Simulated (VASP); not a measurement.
# PbO (Pm-3m) in VASP: G0W0 quasiparticle levels with LDA

Aim: the G0W0 quasiparticle levels of PbO with LDA.

Everything below comes from runs of VASP 6.6.1. Logs are shortened: lines on timing, memory, paths and dates and some standing lists are left out, and cuts for length are marked.

## 1. The cell of the first run

Symmetry: Pm-3m, No. 221, cubic system. Conventional cell: a = 3.179 Å, b = 3.179 Å, c = 3.179 Å, α = 90.00°, β = 90.00°, γ = 90.00°. Pb (site symmetry m-3m) has 8 O at 2.75 Å and 6 Pb at 3.18 Å within 3.6 Å. O (site symmetry m-3m) has 8 Pb at 2.75 Å and 6 O at 3.18 Å within 3.6 Å.

## 2. G0W0 quasiparticle levels, LDA

The input, POSCAR:

```
PbO
1.0
    3.1793716482      0.0000000000      0.0000000000
    0.0000000000      3.1793716482      0.0000000000
    0.0000000000      0.0000000000      3.1793716482
Pb O
1 1
Direct
    0.0000000000      0.0000000000      0.0000000000
    0.5000000000      0.5000000000      0.5000000000
```

The input, INCAR.step1:

```
SYSTEM = PbO
PREC = Accurate
ENCUT = 500
EDIFF = 1E-8
ISMEAR = 0
SIGMA = 0.01
LREAL = .False.
LASPH = .True.
NELM = 80
ALGO = Normal
LWAVE = .True.
LCHARG = .False.
GGA = CA
```

The input, INCAR.step2:

```
SYSTEM = PbO
PREC = Accurate
ENCUT = 500
EDIFF = 1E-8
ISMEAR = 0
SIGMA = 0.01
LREAL = .False.
LASPH = .True.
NELM = 1
ALGO = Exact
LWAVE = .True.
LCHARG = .False.
GGA = CA
NBANDS = 71
LOPTICS = .True.
ISTART = 1
```

The input, INCAR.step3:

```
SYSTEM = PbO
PREC = Accurate
ENCUT = 500
EDIFF = 1E-8
ISMEAR = 0
SIGMA = 0.01
LREAL = .False.
LASPH = .True.
ALGO = EVGW0
LWAVE = .False.
LCHARG = .False.
GGA = CA
NELMGW = 1
NBANDS = 71
ENCUTGW = 80.0
NOMEGA = 48
PRECFOCK = Fast
ISTART = 1
NBANDSGW = 19
```

The input, KPOINTS:

```
regular mesh
0
Gamma
  4 4 4
  0 0 0
```

Potentials or basis: VASP PAW LDA potentials, release 64 (Pb_d_GW, O_GW).

On the command line:

```sh
$ cat potpaw_LDA.64/Pb_d_GW/POTCAR potpaw_LDA.64/O_GW/POTCAR > POTCAR
$ cp INCAR.step1 INCAR
$ mpirun -np 1 vasp_std > vasp.out
$ cp INCAR.step2 INCAR
$ mpirun -np 1 vasp_std > vasp.out
$ cp INCAR.step3 INCAR
$ mpirun -np 1 vasp_std > vasp.out
```

OUTCAR:

```text
SYSTEM = PbO
   PREC = Accurate
   ENCUT = 500
   EDIFF = 1E-8
   ISMEAR = 0
   LREAL = .False.
   LASPH = .True.
   GGA = CA
   NELMGW = 1
   ENCUTGW = 80.0
   PRECFOCK = Fast
   ISTART = 1

 ion  position               nearest neighbor table
   1  0.000  0.000  0.000-
   2  0.500  0.500  0.500-

  LATTYP: Found a simple cubic cell.
 ALAT       =     3.1793716482

  Lattice vectors:

 A1 = (   3.1793716482,   0.0000000000,   0.0000000000)
 A2 = (   0.0000000000,   3.1793716482,   0.0000000000)
 A3 = (   0.0000000000,   0.0000000000,   3.1793716482)

Analysis of symmetry for initial positions (statically):
=====================================================================
 Subroutine PRICEL returns:
 Original cell was already a primitive cell.

 Routine SETGRP: Setting up the symmetry group for a
 simple cubic supercell.

 Subroutine GETGRP returns: Found 48 space group operations
 (whereof 48 operations were pure point group operations)
 out of a pool of 48 trial point group operations.

The static configuration has the point symmetry O_h .

Analysis of symmetry for dynamics (positions and initial velocities):
=====================================================================
 Subroutine PRICEL returns:
 Original cell was already a primitive cell.

 Routine SETGRP: Setting up the symmetry group for a
 simple cubic supercell.

 Subroutine GETGRP returns: Found 48 space group operations
 (whereof 48 operations were pure point group operations)
 out of a pool of 48 trial point group operations.

The dynamic configuration has the point symmetry O_h .

 Subroutine INISYM returns: Found 48 space group operations
 (whereof 48 operations are pure point group operations),
 and found     1 'primitive' translations

----------------------------------------------------------------------------------------

                                     Primitive cell

  volume of cell :      32.1384

  direct lattice vectors                    reciprocal lattice vectors
     3.179371648  0.000000000  0.000000000     0.314527558  0.000000000  0.000000000
     0.000000000  3.179371648  0.000000000     0.000000000  0.314527558  0.000000000
     0.000000000  0.000000000  3.179371648     0.000000000  0.000000000  0.314527558

  length of vectors
     3.179371648  3.179371648  3.179371648     0.314527558  0.314527558  0.314527558

  position of ions in fractional coordinates (direct lattice)
     0.000000000  0.000000000  0.000000000
     0.500000000  0.500000000  0.500000000

  ion indices of the primitive-cell ions
   primitive index   ion index
                 1           1
                 2           2

----------------------------------------------------------------------------------------

 KPOINTS: regular mesh

Automatic generation of k-mesh.
 Grid dimensions read from file:
 generate k-points for:    4    4    4

 Generating k-lattice:

  Cartesian coordinates                     Fractional coordinates (reciprocal lattice)
     0.078631889  0.000000000  0.000000000     0.250000000  0.000000000  0.000000000
     0.000000000  0.078631889  0.000000000     0.000000000  0.250000000  0.000000000
     0.000000000  0.000000000  0.078631889     0.000000000  0.000000000  0.250000000

  Length of vectors
     0.078631889  0.078631889  0.078631889

  Shift w.r.t. Gamma in fractional coordinates (k-lattice)
     0.000000000  0.000000000  0.000000000

 Subroutine IBZKPT returns following result:
 ===========================================

 Found     10 irreducible k-points:

 Following reciprocal coordinates:
            Coordinates               Weight
  0.000000  0.000000  0.000000      1.000000
  0.250000  0.000000  0.000000      6.000000
  0.500000  0.000000  0.000000      3.000000
  0.250000  0.250000  0.000000     12.000000
  0.500000  0.250000  0.000000     12.000000
  0.500000  0.500000  0.000000      3.000000
  0.250000  0.250000  0.250000      8.000000
  0.500000  0.250000  0.250000     12.000000
  0.500000  0.500000  0.250000      6.000000
  0.500000  0.500000  0.500000      1.000000
   k-points           NKPTS =     10   k-points in BZ     NKDIM =     64   number of bands    NBANDS=     71
   number of dos      NEDOS =    301   number of ions     NIONS =      2
   total plane-waves  NPLWV =  13824
   dimension x,y,z NGX =    24 NGY =   24 NGZ =   24
   dimension x,y,z NGXF=    48 NGYF=   48 NGZF=   48
   ions per type =               1   1
   NGX,Y,Z   is equivalent  to a cutoff of  12.55, 12.55, 12.55 a.u.
   NGXF,Y,Z  is equivalent  to a cutoff of  25.10, 25.10, 25.10 a.u.
 SYSTEM =  PbO
   PREC   = accura    normal or accurate (medium, high low for compatibility)
   ISTART =      1    job   : 0-new  1-cont  2-samecut
   ICHARG =      0    charge: 1-file 2-atom 10-const
   ISPIN  =      1    spin polarized calculation?
   LNONCOLLINEAR =      F non collinear calculations
   LSORBIT =      F    spin-orbit coupling
   LASPH  =      T    aspherical Exc in radial PAW
   ENCUT  =  500.0 eV  36.75 Ry    6.06 a.u.   5.80  5.80  5.80*2*pi/ulx,y,z
   NELM   =     60;   NELMIN=  2; NELMDL=  0     # of ELM steps
   EDIFF  = 0.1E-07   stopping-criterion for ELM
   LREAL  =      F    real-space projection
   EDIFFG = 0.1E-06   stopping-criterion for IOM
   NSW    =      0    number of steps for IOM
   IBRION =     -1    ionic relax: 0-MD 1-quasi-New 2-CG
   NFREE  =      0    steps in history (QN), initial steepest desc. (CG)
   ISIF   =      0    stress and relaxation
   ISYM   =      3    0-nonsym 1-usesym 2-fastsym
   POTIM  = 0.5000    time-step for ionic-motion
   TEBEG  =    0.0;   TEEND  =   0.0 temperature during run
   PSTRESS=    0.0 pullay stress
   NELECT =      22.0000    total number of electrons
   NUPDOWN=      -1.0000    fix difference up-down
   EMIN   =  10.00;   EMAX   =-10.00  energy-range for DOS
   EFERMI =   0.00;   METHOD = LEGACY
   ISMEAR =     0;   SIGMA  =   0.01  broadening in eV -4-tet -1-fermi 0-gaus
   EFERMI_NEDOS =   21; number of points for ismear=-14 and -15
   IALGO  =     38    algorithm
   IMIX   =      4    mixing-type and parameters
     AMIX     =   0.40;   BMIX     =  1.00
     AMIX_MAG =   1.60;   BMIX_MAG =  1.00
  volume/ion in A,a.u.               =      16.07       108.44
  Fermi-wavevector in a.u.,A,eV,Ry     =   1.442805  2.726507 28.323077  2.081687
  Thomas-Fermi vector in A             =   2.561284
   LORBIT       =      0    0 simple, 1 ext, 2 COOP (PROOUT), +10 PAW based schemes
   GGA     = CA    functional components
   LHFCALC =     T    Hartree Fock is set to
   PRECFOCK=fast      Normal, Fast or Accurate (Low or Medium for compatibility)
   ENCUT4O =  -1.0   cutoff for four orbital integrals eV
   NKREDX  =     1    reduce k-point grid by
   NKREDY  =     1    reduce k-point grid by
   NKREDZ  =     1    reduce k-point grid by
   AEXX    =    1.0000 exact exchange contribution
   HFSCREEN=    0.0000 screening length (either q_TF or 0.3 A-1)
   HFSCREENC=   0.0000 screening length for correlation (either q_TF or 0.3 A-1)
   ENCUTFOCK=  -1.0 apply spherical cutoff to Coloumb kernel
   IVDW    =     0    specifies the selected vdW correction
   LEPSILON=     F    determine dielectric tensor
   LRPA    =     F    only Hartree local field effects (RPA)
   LRPAFORCE           =     F    calculate RPA forces
   ENCUTGW             =  80.0    cutoff for response function in eV
   ENCUTGWSOFT         =  64.0    soft cutoff for Coulomb kernel in GW response function in eV
   ENCUTLF             =  -1.0    cutoff for local field effects
   NELMGW              =     1    number of iterations in solving QP/BSE equation
   NELMHF              =     1    number of iterations in the inner HF iteration
   NKREDLFX            =     1    NKREDLFY  =   1   NKREDLFZ  =   1
 non-spin polarized calculation
 Gauss-broadening in eV      SIGMA  =   0.01
  energy-cutoff  :      500.00
  volume of cell :       32.14
 maximum number of plane-waves:       840
 NGX is ok and might be reduce to    24
  NGX = 14; NGY = 14; NGZ = 14
   NGX = 11   NGY = 11   NGZ = 11
 maximum number of plane-waves:        60
 NGX is ok and might be reduce to    10

 QP shifts <psi_nk| G(iteration)W_0 |psi_nk>: iteration 1
 for sc-GW calculations column KS-energies equals QP-energies in previous step
 and V_xc(KS)=  KS-energies - (<T + V_ion + V_H > + <T+V_H+V_ion>^1  + <V_x>^1)

 k-point   1 :       0.0000    0.0000    0.0000
  band No.  KS-energies  QP-energies   sigma(KS)   V_xc(KS)     V^pw_x(r,r')   Z            occupation Imag(sigma)

      1    -134.6861    -162.7801     -29.1111       6.2341     -36.1271       0.7948       2.0000       1.0847
      2     -13.4186     -15.4542     -19.9179     -17.2651     -28.4215       0.7673       2.0000       2.6894
      3     -13.1045     -21.5756     -20.2614      -9.8471     -24.9771       0.8134       2.0000       1.0351
      4     -13.1045     -21.5756     -20.2614      -9.8471     -24.9771       0.8134       2.0000       1.0351
      5     -12.3880     -21.2361     -20.7444      -9.8693     -25.4289       0.8136       2.0000       0.9624
      6     -12.3880     -21.2361     -20.7444      -9.8693     -25.4289       0.8136       2.0000       0.9624
[... 11 lines left out ...]
     18      22.2237      23.6972      -8.5248     -10.2524      -3.2391       0.8530       0.0000      -1.1402
     19      22.2237      23.6972      -8.5248     -10.2524      -3.2391       0.8530       0.0000      -1.1402

 k-point   2 :       0.2500    0.0000    0.0000
  band No.  KS-energies  QP-energies   sigma(KS)   V_xc(KS)     V^pw_x(r,r')   Z            occupation Imag(sigma)

      1    -134.6862    -162.7770     -29.1111       6.2329     -36.1272       0.7948       2.0000       1.0847
      2     -13.0857     -21.5704     -20.2817      -9.8486     -24.9931       0.8133       2.0000       1.0303
      3     -13.0597     -15.5538     -20.3830     -17.1152     -28.6578       0.7632       2.0000       2.5022
      4     -12.8473     -20.8369     -20.4430     -10.5615     -25.4759       0.8085       2.0000       1.1477
      5     -12.4889     -21.2777     -20.6720      -9.8746     -25.3749       0.8140       2.0000       0.9843
      6     -12.4889     -21.2777     -20.6720      -9.8746     -25.3749       0.8140       2.0000       0.9843
[... 11 lines left out ...]
     18      21.6714      22.9110      -9.1425     -10.5894      -3.8767       0.8568       0.0000      -1.2251
     19      21.6714      22.9110      -9.1425     -10.5894      -3.8767       0.8568       0.0000      -1.2251
[... 142 lines left out ...]
      1    -134.6859    -162.8445     -29.1116       6.2329     -36.1271       0.7967       2.0000       1.0848
      2     -13.2650     -19.7006     -20.4696     -12.3640     -26.5271       0.7940       2.0000       1.5711
      3     -12.6934     -21.3482     -20.5046      -9.8768     -25.2389       0.8144       2.0000       1.0258
      4     -12.6934     -21.3482     -20.5046      -9.8768     -25.2389       0.8144       2.0000       1.0258
      5     -12.5359     -21.2715     -20.5924      -9.8643     -25.2360       0.8143       2.0000       0.9708
      6     -12.2215     -21.1453     -20.8234      -9.8678     -25.4371       0.8145       2.0000       0.9370
[... 11 lines left out ...]
     18      24.0111      26.0284     -10.6843     -13.0681      -5.2908       0.8462       0.0000      -1.3140
     19      24.7695      26.3116      -8.8729     -10.6651      -3.5981       0.8604       0.0000      -1.2601

 k-point  10 :       0.5000    0.5000    0.5000
  band No.  KS-energies  QP-energies   sigma(KS)   V_xc(KS)     V^pw_x(r,r')   Z            occupation Imag(sigma)

      1    -134.6859    -162.8265     -29.1117       6.2321     -36.1271       0.7962       2.0000       1.0848
      2     -12.8318     -21.3983     -20.3960      -9.8869     -25.1615       0.8151       2.0000       1.0665
      3     -12.8318     -21.3983     -20.3960      -9.8869     -25.1615       0.8151       2.0000       1.0665
      4     -12.8318     -21.3983     -20.3960      -9.8869     -25.1615       0.8151       2.0000       1.0665
      5     -12.2158     -21.1418     -20.8274      -9.8681     -25.4394       0.8145       2.0000       0.9358
      6     -12.2158     -21.1418     -20.8274      -9.8681     -25.4394       0.8145       2.0000       0.9358
[... 11 lines left out ...]
     18      22.3692      24.1124     -10.4830     -12.5441      -5.2625       0.8458       0.0000      -1.1258
     19      28.0259      30.0447      -9.4526     -11.7817      -4.2529       0.8668       0.0000      -1.3570
```

Wall time 1.7 min (1 thread of Intel Xeon Platinum 8488C (Sapphire Rapids), shared host); peak memory 0.3 GiB.

Results:

```yaml
Quasiparticle_gap: 1.17 eV
Least_direct_quasiparticle_gap: 1.38 eV
Band_gap_of_the_starting_levels_on_the_mesh: 0.67 eV
Least_direct_gap_of_the_starting_levels_on_the_mesh: 0.80 eV
```

Caveat: the k points lie up to 0.49 Å⁻¹ apart; screening cutoff and mesh are small and nothing is extrapolated, so the quasiparticle values aren't converged; the structure was generated, so it needn't be the stable form of PbO; spin-orbit coupling is left out, which moves the levels of the heavy elements.

A closer look at the VASP input:

There is a warning in the output of the VASP run above:

```
Automatic setting of frequency mesh for GW failed. Frequency mesh
properly not suitable for determining QP energies. Consider
increasing number of kpoints.
```

The frequency grid, with NOMEGA = 48 and OMEGAMAX left to VASP, is too coarse for a Kohn–Sham gap of 0.67 eV. The warning speaks of k-points, but it appears when OMEGAMAX/NOMEGA is more than about half the Kohn–Sham gap, and a denser frequency grid ends it on the same k mesh.

So the calculation was run again with these lines in the INCAR, and nothing else changed:

```
NOMEGA = 112
OMEGAMAX = 30
```

The warning no longer appears. A third run, with NOMEGA = 208, tests whether that is enough.

|  | first run | second run | third run |
| --- | --- | --- | --- |
| quasiparticle gap (eV) | 1.17 | 0.66 | 0.63 |
| least direct quasiparticle gap (eV) | 1.38 | 1.29 | 1.27 |

The coarse grid made the gap 0.51 eV wider than the second run's. Refining further moves it by only 0.03 eV, so about 0.63 eV is the value to keep from these settings. The k mesh, the bands and the response cutoff are unchanged, so this says nothing about their convergence.

All runs used VASP 6.6.1, the later ones in a build with local bug fixes that don't change this comparison. The second took 61 s on one core of an Intel Xeon 6975P-C, on a shared host.
